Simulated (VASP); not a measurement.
# Si3Ge (R3m) in VASP: G0W0 quasiparticle levels with PBEsol

Aim: the G0W0 quasiparticle levels of Si3Ge with PBEsol.

Program: VASP 6.6.1. These are calculated values, not measurements. Logs are shortened: lines on timing, memory, paths and dates and some standing lists are left out, and cuts for length are marked.

**1. The cell of the first run**

Symmetry: R3m, No. 160, trigonal system. The conventional cell has a = 3.885 Å, b = 3.885 Å, c = 19.023 Å, α = 90.00°, β = 90.00°, γ = 120.00°. Within 3.1 Å of Si (site symmetry 3m) lie 3 Si at 2.37 Å and 1 Ge at 2.40 Å. Within 3.1 Å of Si (site symmetry 3m) lie 1 Si at 2.35 Å and 3 Ge at 2.39 Å. Si (site symmetry 3m) has 4 Si at 2.35 to 2.37 Å within 3.1 Å. Within 3.2 Å of Ge (site symmetry 3m) lie 4 Si at 2.39 to 2.40 Å.

**2. G0W0 quasiparticle levels, PBEsol**

The input, POSCAR:

```
Si3Ge
1.0
    1.9426527489      1.1215910875      6.3409676215
   -1.9426527489      1.1215910875      6.3409676215
    0.0000000000     -2.2431821750      6.3409676214
Si Ge
3 1
Direct
    1.0013363433      0.0013363433      0.0013363433
    0.4987055952      0.4987055952      0.4987055952
    0.3750071689      0.3750071689      0.3750071689
    0.8749508926      0.8749508926      0.8749508926
```

The input, INCAR.step1:

```
PREC = Accurate
ENCUT = 500
EDIFF = 1E-8
ISMEAR = 0
SIGMA = 0.01
LREAL = False
LASPH = True
NELM = 60
ALGO = Normal
LWAVE = True
LCHARG = False
GGA = PS
```

The input, INCAR.step2:

```
PREC = Accurate
ENCUT = 500
EDIFF = 1E-8
ISMEAR = 0
SIGMA = 0.01
LREAL = False
LASPH = True
NELM = 1
ALGO = Exact
LWAVE = True
LCHARG = False
GGA = PS
NBANDS = 230
LOPTICS = True
ISTART = 1
```

The input, INCAR.step3:

```
PREC = Accurate
ENCUT = 500
EDIFF = 1E-8
ISMEAR = 0
SIGMA = 0.01
LREAL = False
LASPH = True
ALGO = EVGW0
LWAVE = False
LCHARG = False
GGA = PS
NELMGW = 1
NBANDS = 230
ENCUTGW = 60.0
NOMEGA = 48
PRECFOCK = Fast
ISTART = 1
NBANDSGW = 21
```

The input, KPOINTS:

```
Automatic mesh
0
Gamma
  2 2 2
```

Potentials or basis: VASP PAW PBE potentials, release 64 (Si_GW, Ge_d_GW).

Started as:

```
cat potpaw_PBE.64/Si_GW/POTCAR potpaw_PBE.64/Ge_d_GW/POTCAR > POTCAR
cp INCAR.step1 INCAR
mpirun -np 1 vasp_std > vasp.out
cp INCAR.step2 INCAR
mpirun -np 1 vasp_std > vasp.out
cp INCAR.step3 INCAR
mpirun -np 1 vasp_std > vasp.out
```

OUTCAR:

```text
PREC = Accurate
   ENCUT = 500
   EDIFF = 1E-8
   ISMEAR = 0
   LREAL = False
   LASPH = True
   GGA = PS
   NELMGW = 1
   ENCUTGW = 60.0
   PRECFOCK = Fast
   ISTART = 1

 ion  position               nearest neighbor table
   1  0.001  0.001  0.001-   3 2.37   3 2.37   3 2.37   4 2.40
   2  0.499  0.499  0.499-   3 2.35   4 2.39   4 2.39   4 2.39
   3  0.375  0.375  0.375-   2 2.35   1 2.37   1 2.37   1 2.37
   4  0.875  0.875  0.875-   2 2.39   2 2.39   2 2.39   1 2.40

  LATTYP: Found a trigonal (rhomboedric) cell.
 ALAT       =     6.7260491113
 COS(alpha) =     0.8331599615

  Lattice vectors:

 A1 = (   1.9426527489,   1.1215910875,   6.3409676215)
 A2 = (  -1.9426527489,   1.1215910875,   6.3409676215)
 A3 = (   0.0000000000,  -2.2431821750,   6.3409676214)

Analysis of symmetry for initial positions (statically):
=====================================================================
 Subroutine PRICEL returns:
 Original cell was already a primitive cell.

 Routine SETGRP: Setting up the symmetry group for a
 trigonal (rhombohedral) supercell.

 Subroutine GETGRP returns: Found  6 space group operations
 (whereof  6 operations were pure point group operations)
 out of a pool of 12 trial point group operations.

The static configuration has the point symmetry C_3v.

Analysis of symmetry for dynamics (positions and initial velocities):
=====================================================================
 Subroutine PRICEL returns:
 Original cell was already a primitive cell.

 Routine SETGRP: Setting up the symmetry group for a
 trigonal (rhombohedral) supercell.

 Subroutine GETGRP returns: Found  6 space group operations
 (whereof  6 operations were pure point group operations)
 out of a pool of 12 trial point group operations.

The dynamic configuration has the point symmetry C_3v.

 Subroutine INISYM returns: Found  6 space group operations
 (whereof  6 operations are pure point group operations),
 and found     1 'primitive' translations

----------------------------------------------------------------------------------------

                                     Primitive cell
[... 37 lines left out ...]
     0.000000000 -0.148598423  0.026284106    -0.000000000 -0.000000000  0.500000000

  Length of vectors
     0.150905088  0.150905088  0.150905088

  Shift w.r.t. Gamma in fractional coordinates (k-lattice)
     0.000000000  0.000000000  0.000000000

 Subroutine IBZKPT returns following result:
 ===========================================

 Found      4 irreducible k-points:

 Following reciprocal coordinates:
            Coordinates               Weight
  0.000000  0.000000  0.000000      1.000000
  0.500000  0.000000 -0.000000      3.000000
  0.500000  0.500000 -0.000000      3.000000
  0.500000  0.500000  0.500000      1.000000
   k-points           NKPTS =      4   k-points in BZ     NKDIM =      8   number of bands    NBANDS=    230
   number of dos      NEDOS =    301   number of ions     NIONS =      4
   total plane-waves  NPLWV = 125000
   dimension x,y,z NGX =    50 NGY =   50 NGZ =   50
   dimension x,y,z NGXF=   100 NGYF=  100 NGZF=  100
   ions per type =               3   1
   NGX,Y,Z   is equivalent  to a cutoff of  12.36, 12.36, 12.36 a.u.
   NGXF,Y,Z  is equivalent  to a cutoff of  24.72, 24.72, 24.72 a.u.
 SYSTEM =  unknown system
   PREC   = accura    normal or accurate (medium, high low for compatibility)
   ISTART =      1    job   : 0-new  1-cont  2-samecut
   ICHARG =      0    charge: 1-file 2-atom 10-const
   ISPIN  =      1    spin polarized calculation?
   LNONCOLLINEAR =      F non collinear calculations
   LSORBIT =      F    spin-orbit coupling
   LASPH  =      T    aspherical Exc in radial PAW
   ENCUT  =  500.0 eV  36.75 Ry    6.06 a.u.  12.26 12.26 12.26*2*pi/ulx,y,z
   NELM   =     60;   NELMIN=  2; NELMDL=  0     # of ELM steps
   EDIFF  = 0.1E-07   stopping-criterion for ELM
   LREAL  =      F    real-space projection
   EDIFFG = 0.1E-06   stopping-criterion for IOM
   NSW    =      0    number of steps for IOM
   IBRION =     -1    ionic relax: 0-MD 1-quasi-New 2-CG
   NFREE  =      0    steps in history (QN), initial steepest desc. (CG)
   ISIF   =      0    stress and relaxation
   ISYM   =      3    0-nonsym 1-usesym 2-fastsym
   POTIM  = 0.5000    time-step for ionic-motion
   TEBEG  =    0.0;   TEEND  =   0.0 temperature during run
   PSTRESS=    0.0 pullay stress
   NELECT =      26.0000    total number of electrons
   NUPDOWN=      -1.0000    fix difference up-down
   EMIN   =  10.00;   EMAX   =-10.00  energy-range for DOS
   EFERMI =   0.00;   METHOD = LEGACY
   ISMEAR =     0;   SIGMA  =   0.01  broadening in eV -4-tet -1-fermi 0-gaus
   EFERMI_NEDOS =   21; number of points for ismear=-14 and -15
   IALGO  =     38    algorithm
   IMIX   =      4    mixing-type and parameters
     AMIX     =   0.40;   BMIX     =  1.00
     AMIX_MAG =   1.60;   BMIX_MAG =  1.00
  volume/ion in A,a.u.               =      20.72       139.85
  Fermi-wavevector in a.u.,A,eV,Ry     =   1.112296  2.101935 16.833166  1.237203
  Thomas-Fermi vector in A             =   2.248869
   LORBIT       =      0    0 simple, 1 ext, 2 COOP (PROOUT), +10 PAW based schemes
   GGA     = PS    functional components
   LHFCALC =     T    Hartree Fock is set to
   PRECFOCK=fast      Normal, Fast or Accurate (Low or Medium for compatibility)
   ENCUT4O =  -1.0   cutoff for four orbital integrals eV
   NKREDX  =     1    reduce k-point grid by
   NKREDY  =     1    reduce k-point grid by
   NKREDZ  =     1    reduce k-point grid by
   AEXX    =    1.0000 exact exchange contribution
   HFSCREEN=    0.0000 screening length (either q_TF or 0.3 A-1)
   HFSCREENC=   0.0000 screening length for correlation (either q_TF or 0.3 A-1)
   ENCUTFOCK=  -1.0 apply spherical cutoff to Coloumb kernel
   IVDW    =     0    specifies the selected vdW correction
   LEPSILON=     F    determine dielectric tensor
   LRPA    =     F    only Hartree local field effects (RPA)
   LRPAFORCE           =     F    calculate RPA forces
   ENCUTGW             =  60.0    cutoff for response function in eV
   ENCUTGWSOFT         =  48.0    soft cutoff for Coulomb kernel in GW response function in eV
   ENCUTLF             =  -1.0    cutoff for local field effects
   NELMGW              =     1    number of iterations in solving QP/BSE equation
   NELMHF              =     1    number of iterations in the inner HF iteration
   NKREDLFX            =     1    NKREDLFY  =   1   NKREDLFZ  =   1
 non-spin polarized calculation
 Gauss-broadening in eV      SIGMA  =   0.01
  energy-cutoff  :      500.00
  volume of cell :       82.90
 maximum number of plane-waves:      2123
 NGX is ok and might be reduce to    50
  NGX = 28; NGY = 28; NGZ = 28
   NGX = 25   NGY = 25   NGZ = 25
 maximum number of plane-waves:        99
 NGX is ok and might be reduce to    18

 QP shifts <psi_nk| G(iteration)W_0 |psi_nk>: iteration 1
 for sc-GW calculations column KS-energies equals QP-energies in previous step
 and V_xc(KS)=  KS-energies - (<T + V_ion + V_H > + <T+V_H+V_ion>^1  + <V_x>^1)

 k-point   1 :       0.0000    0.0000    0.0000
  band No.  KS-energies  QP-energies   sigma(KS)   V_xc(KS)     V^pw_x(r,r')   Z            occupation Imag(sigma)

      1     -19.3521     -23.4295     -29.0048     -23.0400     -38.0307       0.6836       2.0000       0.3599
      2     -19.3203     -23.4338     -29.0563     -23.0595     -38.0698       0.6859       2.0000       0.3577
      3     -19.3203     -23.4338     -29.0563     -23.0595     -38.0698       0.6859       2.0000       0.3577
      4     -19.2908     -23.4073     -29.0538     -23.0543     -38.0651       0.6861       2.0000       0.3490
      5     -19.2908     -23.4073     -29.0538     -23.0543     -38.0651       0.6861       2.0000       0.3490
      6      -7.4008      -7.6611     -11.1227     -10.7309     -17.5256       0.6644       2.0000       1.1295
[... 88 lines left out ...]
     20      11.0273      11.4398     -10.3470     -10.8801      -5.1697       0.7738       0.0000      -0.2565
     21      11.5511      11.9050     -10.1994     -10.6540      -4.8186       0.7783       0.0000      -0.3128
```

OUTCAR.step2:

```text
PREC = Accurate
   ENCUT = 500
   EDIFF = 1E-8
   ISMEAR = 0
   LREAL = False
[... 654 lines left out ...]
     0.00000    63.55366    63.55366    44.55387    -0.00000     0.00000     0.00000
     1.49574    88.27541    88.27541    66.40491    -0.00000     0.00000     0.00000
     2.99147   -19.03372   -19.03372   -26.80743    -0.00000    -0.00000     0.00000
     4.48721   -25.18408   -25.18408     9.74184     0.00000    -0.00000     0.00000
     5.98295   -18.82906   -18.82906   -10.56308     0.00000    -0.00000    -0.00000
     7.47869    -7.41407    -7.41407    -1.66201     0.00000    -0.00000    -0.00000
[... 92 lines left out ...]
   146.58227     0.97030     0.97030     0.97844     0.00000    -0.00000     0.00000
   148.07801     0.97095     0.97095     0.97893     0.00000    -0.00000     0.00000
```

Run time: 4.9 min. Hardware: 1 thread of Intel Xeon 6975P-C, shared host; peak memory 0.79 GiB.

Results:

- Band gap on the k mesh, mean-field level: 0.42 eV, indirect (least direct gap 0.99 eV)
- Quasiparticle gap: 0.70 eV
- Least direct quasiparticle gap: 1.54 eV

Caveat: the k points lie up to 0.95 Å⁻¹ apart; screening cutoff and mesh are small and nothing is extrapolated, so the quasiparticle values aren't converged. A k mesh can miss the band edges.

A closer look at the VASP input:

The output of the VASP run above holds a warning:

```
Automatic setting of frequency mesh for GW failed. Frequency mesh
properly not suitable for determining QP energies. Consider
increasing number of kpoints.
```

The frequency grid, with NOMEGA = 48 and OMEGAMAX left to VASP, is too coarse for a Kohn–Sham gap of 0.42 eV. The warning speaks of k-points, but it appears when OMEGAMAX/NOMEGA is more than about half the Kohn–Sham gap, and a denser frequency grid ends it on the same k mesh.

So the calculation was run again with these lines in the INCAR, and nothing else changed:

```
NOMEGA = 160
OMEGAMAX = 30
```

The warning no longer appears. A third run, with NOMEGA = 256, tests whether that is enough.

|  | first run | second run | third run |
| --- | --- | --- | --- |
| quasiparticle gap (eV) | 0.70 | 0.70 | 0.69 |
| least direct quasiparticle gap (eV) | 1.54 | 1.54 | 1.52 |

Here the coarse grid did little harm: the three values of the gap lie within 0.01 eV, and those of the direct gap within 0.02 eV. That could only be known by checking. The k mesh, the bands and the response cutoff are unchanged, so this says nothing about their convergence.

All runs used VASP 6.6.1, the later ones in a build with local bug fixes that don't change this comparison. The second took 220 s on one core of an Intel Xeon Platinum 8375C, on a shared host.
